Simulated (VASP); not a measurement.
Write the native input for VASP 6.6.1 that does the following.

* Task: G0W0 quasiparticle levels
* Functional: r2SCAN
* Potentials or basis: VASP PAW PBE potentials, release 64 (Hf_sv_GW, O_GW)
* Cutoff: 500 eV
* k mesh: 4 × 4 × 4
* Occupations: gaussian, width 0.01 eV
* Spin: no spin polarisation
* Dipole correction: no
* GW scheme: G0W0
* GW iterations: 1
* Cutoff of the response function: 60
* Frequency points: 48
* Empty bands: 84
* Further INCAR settings: ALGO = EVGW0; EDIFF = 1e-08; NBANDS = 96

HfO2:

```
Hf O
1.0
     0.00000    2.52918    2.52918
     2.52918    0.00000    2.52918
     2.52918    2.52918    0.00000
Hf O
1 2
Direct
  0.00000 0.00000 0.00000
  0.25000 0.25000 0.25000
  0.75000 0.75000 0.75000
```

The input as run:

POSCAR

```
HfO2
1.0
    0.0000000000      2.5291823194      2.5291823194
    2.5291823194      0.0000000000      2.5291823194
    2.5291823194      2.5291823194      0.0000000000
Hf O
1 2
Direct
    0.0000000000      0.0000000000      0.0000000000
    0.2500000000      0.2500000000      0.2500000000
    0.7500000000      0.7500000000      0.7500000000
```

INCAR.step1

```
SYSTEM = HfO2
PREC = Accurate ; ENCUT = 500
EDIFF = 1E-8 ; ISMEAR = 0
SIGMA = 0.01 ; LREAL = .False.
LASPH = .True. ; NELM = 80
ALGO = Normal ; LWAVE = .True.
LCHARG = .False. ; METAGGA = R2SCAN
LMIXTAU = .True.
```

INCAR.step2

```
SYSTEM = HfO2
PREC = Accurate ; ENCUT = 500
EDIFF = 1E-8 ; ISMEAR = 0
SIGMA = 0.01 ; LREAL = .False.
LASPH = .True. ; NELM = 1
ALGO = Exact ; LWAVE = .True.
LCHARG = .False. ; METAGGA = R2SCAN
LMIXTAU = .True. ; NBANDS = 96
LOPTICS = .True. ; ISTART = 1
```

INCAR.step3

```
SYSTEM = HfO2
PREC = Accurate ; ENCUT = 500
EDIFF = 1E-8 ; ISMEAR = 0
SIGMA = 0.01 ; LREAL = .False.
LASPH = .True. ; ALGO = EVGW0
LWAVE = .False. ; LCHARG = .False.
METAGGA = R2SCAN ; LMIXTAU = .True.
NELMGW = 1 ; NBANDS = 96
ENCUTGW = 60.0 ; NOMEGA = 48
PRECFOCK = Fast ; ISTART = 1
NBANDSGW = 20
```

KPOINTS

```
regular mesh
0
Gamma
  4 4 4
  0 0 0
```

Potentials or basis: VASP PAW PBE potentials, release 64 (Hf_sv_GW, O_GW).

Command:

```console
$ cat potpaw_PBE.64/Hf_sv_GW/POTCAR potpaw_PBE.64/O_GW/POTCAR > POTCAR
$ cp INCAR.step1 INCAR
$ mpirun -np 1 vasp_std > vasp.out
$ cp INCAR.step2 INCAR
$ mpirun -np 1 vasp_std > vasp.out
$ cp INCAR.step3 INCAR
$ mpirun -np 1 vasp_std > vasp.out
```

It gave:

| Item | Value |
| --- | --- |
| Band gap on the k mesh, mean-field level | 4.31 eV, direct |
| Quasiparticle gap | 5.33 eV |
| Least direct quasiparticle gap | 5.33 eV |

Caveat: the k points lie up to 0.54 Å⁻¹ apart; screening cutoff and mesh are small and nothing is extrapolated, so the quasiparticle values aren't converged; spin-orbit coupling is left out, which moves the levels of the heavy elements.

Wall time 5.4 min on 1 thread of AMD EPYC 7R13 Processor (Zen 3), on a shared host, peak memory 0.28 GiB.

Refining the calculation:

A setting needs another look in the VASP run above. The frequency grid, with NOMEGA = 48 and OMEGAMAX left to VASP, is too coarse. By default VASP stretches the grid to reach the deepest valence level, and Hf_sv_GW holds deep semicore states, so few points are left for the transitions near the gap.

So the calculation was run again with these lines in the INCAR, all else as before:

```
NOMEGA = 96
OMEGAMAX = 30
```

A third run, with NOMEGA = 192, tests whether that is enough.

|  | first run | second run | third run |
| --- | --- | --- | --- |
| quasiparticle gap (eV) | 5.33 | 5.23 | 5.23 |

The coarse grid made the gap 0.10 eV too wide. Refining further doesn't move it, so about 5.23 eV is the value to keep from these settings. The k mesh, the bands and the response cutoff are unchanged, so this says nothing about their convergence.

All runs used VASP 6.6.1, the later ones in a build with local bug fixes that don't change this comparison. The second took 99 s on one core of an Intel Xeon 6975P-C, on a shared host.
